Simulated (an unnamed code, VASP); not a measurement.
**SiTe2: VASP beside the unnamed code**

Wanted: the spread between two codes on one cell, functional and k mesh. The cell is taken from a series of runs on this material, whose earlier steps may have relaxed, scaled, displaced or heated it; both programs get it as it stands.

Program: the unnamed code. Level of theory: plane waves, with VASP 6.6.1 beside it; PBEsol. Results are calculated unless marked as measured.

## Step 1: The starting structure

The cell holds 3 atoms: 1 Si and 2 Te. Cell: a = 3.889 Å, b = 3.778 Å, c = 30.424 Å, α = 90.0°, β = 90.0°, γ = 121.0°. Vacuum lies along c.

## Step 2: unnamed code: zone-centre phonons, PBEsol

The unnamed code runs on its PAW soft_1 files.

Second derivatives magnify differences that forces hide, and they need a tight electronic threshold.

input.yaml

```yaml
crystal:
  lattice:
    - [3.889190126, 0.0, 0.0]
    - [-1.944595063, 3.2385937012, 0.0]
    - [0.0, 0.0, 30.424]
  atoms:
    - { symbol: Si, position: [0.0, 0.0, 0.328687878] }
    - { symbol: Te, position: [0.3378136225, 0.6756272449, 0.3811735083] }
    - { symbol: Te, position: [0.6621863775, 0.3243727551, 0.2762022477] }
  periodic: [true, true, false]
kpoints:
  mp_grid: { grid: [15, 15, 1] }
hamiltonian:
  xc: pbesol
  pseudopotentials: { kind: paw, paw: { folder: soft_1 }, xc_functional: pbe }
scf:
  occupations: { method: methfessel_paxton, width: 0.2 }
output:
  eigenvalues: true
phonons:
  method: dfpt
```

The run is started by

```bash
$ dft run input.yaml --threads 8 --pin off --max-ram 16384MiB --backend cpu --events-out ev --progress --plain --runs-dir out
```

Numbers of over 12 decimals in the logs are rounded to 6 here.

The program printed:

```text
Warning: crystal.symmetry: narrowed to the stabiliser of the run's FFT grids — unitary ops 4 → 2. A phonons.method: dfpt run fills in the rows of the dynamical matrix that it does not solve by its symmetry operations, which is exact only for operations that map its FFT grids onto themselves: filled in by any other, the frequencies could depend on the order in which like atoms are typed, or, by more than the grids' own error, on where the crystal sits among the grids' points. Excluded: 2 operations. The run can therefore solve more perturbations, solve them on more k-points, or both, and cost more. [rest of the remark cut]
Engine: dft, aarch64-unknown-linux-gnu
Pseudopotentials: kind: paw
Pseudopotential: Si, paw, valence charge 4, recommended cutoff 420 eV (normal), soft_1/Si.paw
Pseudopotential: Te, paw, valence charge 16, recommended cutoff 420 eV (normal), soft_1/Te.paw
Functional definition: PBEsol
  exchange = pbesol_x
  correlation = pbesol_c
Crystal: 3 atoms, lattice volume = 383.206 Å³
Basis set: ecut = 420 eV, 7525 PW (Γ), exchange–correlation on 54×54×432 points (8 copies of the dense FFT grid, shifted against one another)
Bands: 22, of which v1, the nominal top of the filled ones, is band 18 counted from 1 (17 counted from 0)
Symmetry: 4 space group operations
k-points: 64 of 225 (irreducible under 2 space group operations, time reversal used)
Non-local potential: Si, projectors of the file, l = 0: 2, l = 1: 2, l = 2: 1
Non-local potential: Te, projectors of the file, l = 0: 2, l = 1: 2, l = 2: 2, l = 3: 1
PAW form: soft (Blöchl's): semilocal exchange-correlation on the pseudo side does not see the compensation charge
PAW frozen core: Si, regenerated for the run's functional, and the local potential with it (the file was generated under x = pbe(κ = 0.804, μ = 0.219515), c = pbe(β = 0.066725))
PAW frozen core: Te, regenerated for the run's functional, and the local potential with it (the file was generated under x = pbe(κ = 0.804, μ = 0.219515), c = pbe(β = 0.066725))
PAW one-centre angular grid: Si, 110 points (default); XC on 64 Gauss nodes
PAW one-centre angular grid: Te, 590 points (default); XC on 64 Gauss nodes
Initial density: superposition of atomic densities (neutral atoms: chi_scale 0, normalization atom)
Initial wavefunctions: pseudopotential atomic-orbital guess
Functional: x = pbesol(κ = 0.804, μ = 0.123457), c = pbesol(β = 0.046)
iter 1 solved again at ethr=1.33e-3 eV; its pass at ethr=3.10e-3 eV (dr2=4.79e-1 eV) is discarded
SCF iter   1: F=—  HF=-14424.638042 eV  |F-HF|=—  |Δ(HF+E_count)|=         —  Δρ=9.55e-3  dr2=4.90e-1  ethr=1.33e-3  ⟨swp⟩=1.7  Hψ=14000  notcnv=0
preconditioner: auto → LDOS  [metal: Δε(μ)=0.043 eV  Ē_g=8.443 eV  σ=0.200 eV  W_gap=0.18  n_scr=16 (ndim 8)  ℏωp=7.6 eV  f_vac=0.748  D(μ)=1.51/eV (n_scr^D=8)  β→1.0]
SCF iter   2: F=—  HF=-14424.559705 eV  |F-HF|=—  |Δ(HF+E_count)|=   7.83e-2  S|Δr|=    0.00e0  Δρ=3.10e-3  dr2=1.22e-1  ethr=1.33e-3  ⟨swp⟩=4.3  Hψ=3339  notcnv=0
SCF iter   3: F=—  HF=-14424.541758 eV  |F-HF|=—  |Δ(HF+E_count)|=   1.79e-2  S|Δr|=    0.00e0  Δρ=1.58e-3  dr2=2.25e-2  ethr=3.38e-4  ⟨swp⟩=3.9  Hψ=4061  notcnv=0
SCF iter   4: F=—  HF=-14424.536788 eV  |F-HF|=—  |Δ(HF+E_count)|=   4.97e-3  S|Δr|=    0.00e0  Δρ=2.87e-4  dr2=9.61e-4  ethr=6.24e-5  ⟨swp⟩=3.5  Hψ=3139  notcnv=0
SCF iter   5: F=—  HF=-14424.536610 eV  |F-HF|=—  |Δ(HF+E_count)|=   1.78e-4  S|Δr|=    0.00e0  Δρ=8.43e-5  dr2=5.46e-5  ethr=2.67e-6  ⟨swp⟩=3.8  Hψ=3203  notcnv=0
SCF iter   6: F=—  HF=-14424.536596 eV  |F-HF|=—  |Δ(HF+E_count)|=   1.48e-5  S|Δr|=    0.00e0  Δρ=1.46e-5  dr2=1.07e-6  ethr=1.52e-7  ⟨swp⟩=3.7  Hψ=3412  notcnv=0
SCF iter   7: F=—  HF=-14424.536643 eV  |F-HF|=—  |Δ(HF+E_count)|=   4.74e-5  S|Δr|=    0.00e0  Δρ=3.71e-6  dr2=5.69e-8  ethr=2.96e-9  ⟨swp⟩=3.2  Hψ=3076  notcnv=0
SCF iter   8: F=—  HF=-14424.536643 eV  |F-HF|=—  |Δ(HF+E_count)|=   6.18e-8  S|Δr|=    0.00e0  Δρ=9.03e-7  dr2=3.29e-9  ethr=1.58e-10  ⟨swp⟩=3.1  Hψ=3136  notcnv=0
SCF iter   9: F=—  HF=-14424.536643 eV  |F-HF|=—  |Δ(HF+E_count)|=   1.47e-8  S|Δr|=    0.00e0  Δρ=2.53e-7  dr2=2.17e-10  ethr=9.13e-12  ⟨swp⟩=3.3  Hψ=3274  notcnv=0
SCF iter  10: F=—  HF=-14424.536643 eV  |F-HF|=—  |Δ(HF+E_count)|=   2.40e-9  S|Δr|=    0.00e0  Δρ=5.56e-8  dr2=1.25e-11  ethr=1.00e-12  ⟨swp⟩=2.9  Hψ=2960  notcnv=0
SCF iter  11: F=-14424.536643 eV  HF=-14424.536643 eV  |F-HF|=2.91e-11  |Δ(HF+E_count)|=  5.93e-10  S|Δr|=    0.00e0  Δρ=8.47e-9  dr2=2.20e-13  ethr=1.00e-12  ⟨swp⟩=14.4  Hψ=10386  notcnv=0
SCF 1 converged in 11 iterations: F = -14424.536643 eV  dr2 = 2.20e-13
  greatest PAW one-centre occupation: 0.998 electrons in one spin orbital (limit 2), on the Te atom at site 2 (counted from 0), in its partial waves of l = 2
DFPT response loops at Γ: preconditioner auto → none (partly filled bands, converged f_vac=0.752); β = 0.50; Broyden in place of MSR1
SCF converged after 11 iterations
Stability not checked: this state was not tested for a lower state beside it, because cold or Methfessel-Paxton smearing, or corrected tetrahedra, fill the levels in a way that the test cannot read (fill_not_monotonic; see scf.lower_state_search)
Free energy (F): -14424.536643 eV
Harris-Foulkes:  -14424.536643 eV  (|F-HF|=2.91e-11)
Internal energy: -14424.535851 eV  (E = F + TS)
E sigma→0 (E₀):  -14424.536445 eV
Entropy (-TS):   -0.000792 eV (-0.264 meV/atom)
Fermi energy:    -5.028091 eV
--- Per-component energies (eV) ---
  E_band       = -992.555292
  E_kinetic    = 385.926235
  E_local      = -57067.694629  (includes V_loc(G=0)·N_el)
  E_nonlocal   = 157.736757
  E_hartree    = 28288.147493
  E_xc         = -298.762737
  E_vxc        = -251.337808  (∫ρ·V_xc dr)
  E_paw        = -9684.251126  (= ΣΔE_a)
  E_vpaw       = -793.481051  (= ΣTr[D̂ρ^β])
  E_aug_tail   = 0.000213  (compensation charges beyond the density's cutoff)
  E_ewald      = 23793.580760
  E_core_change = 0.781183  (= ΣΔE_core)
  E_smearing   = -0.000792  (= −TS)
  E_closure    = 0.000000  (closes the sum)
  Σ components = -14424.536643   (vs F -14424.536643, Δ=0.00e0)
--- Band table (eV; the first three rows and the last of 64) ---
  k-point 0: bands = [... 14 lower, -5.8315, -5.4436, -5.1724, -4.9603, -3.7477, -2.1727, -1.8038, -1.5854]
  k-point 1: bands = [... 14 lower, -6.0970, -6.0749, -5.3322, -5.0411, -3.3165, -2.1221, -1.7376, -1.4139]
  k-point 2: bands = [... 14 lower, -6.5949, -6.5631, -6.0854, -4.9691, -3.1511, -2.1264, -1.5122, -0.7839]
  k-point 63: bands = [... 14 lower, -8.8009, -8.0272, -6.8544, -5.6994, -3.7107, -1.7719, -0.4084, 0.1882]
--- Phonons (Γ-DFPT): 9 representative perturbations + reference, on 64 of 225 k-points (Σ response iterations 33) ---
  ASR residual: 3.322e-5 → 0.000e0 eV/Å²; symmetrization residual: 1.104e-5 eV/Å²
  The last average, over the group as it would stand without the narrowing to the FFT grids, took up to 1.739e-6 eV/Å² of the zone centre's force constants
  ASR residual per site (eV/Å²): 3.32e-5 8.47e-6 8.28e-6
  Γ frequencies (cm⁻¹): 0.00 0.00 0.00 72.25 81.38 144.59 201.91 202.27 307.05
  non-analytic LO–TO correction: not included (Born effective charges unavailable; polar crystals: no LO–TO splitting at Γ)
```

Wall time 68 s (8 threads of Arm Neoverse V2, shared host); peak memory 2.1 GiB.

(Part 1 of 2 ends here.)

[Lines on the potential files, build, host, timing and source positions are cut from VASP's logs without a mark.]

[Logs are printed without paths, hosts, clocks, repeated set-up lines and the standing remarks that a program may print on its own settings, such as how far it seeks lower states.]

[Hosts, paths, dates, database ids (printed as entryN), source tags and the programs' standing remarks are cut or masked in the printed files.]

[VASP runs that did not converge can be left out without a line of their own.]
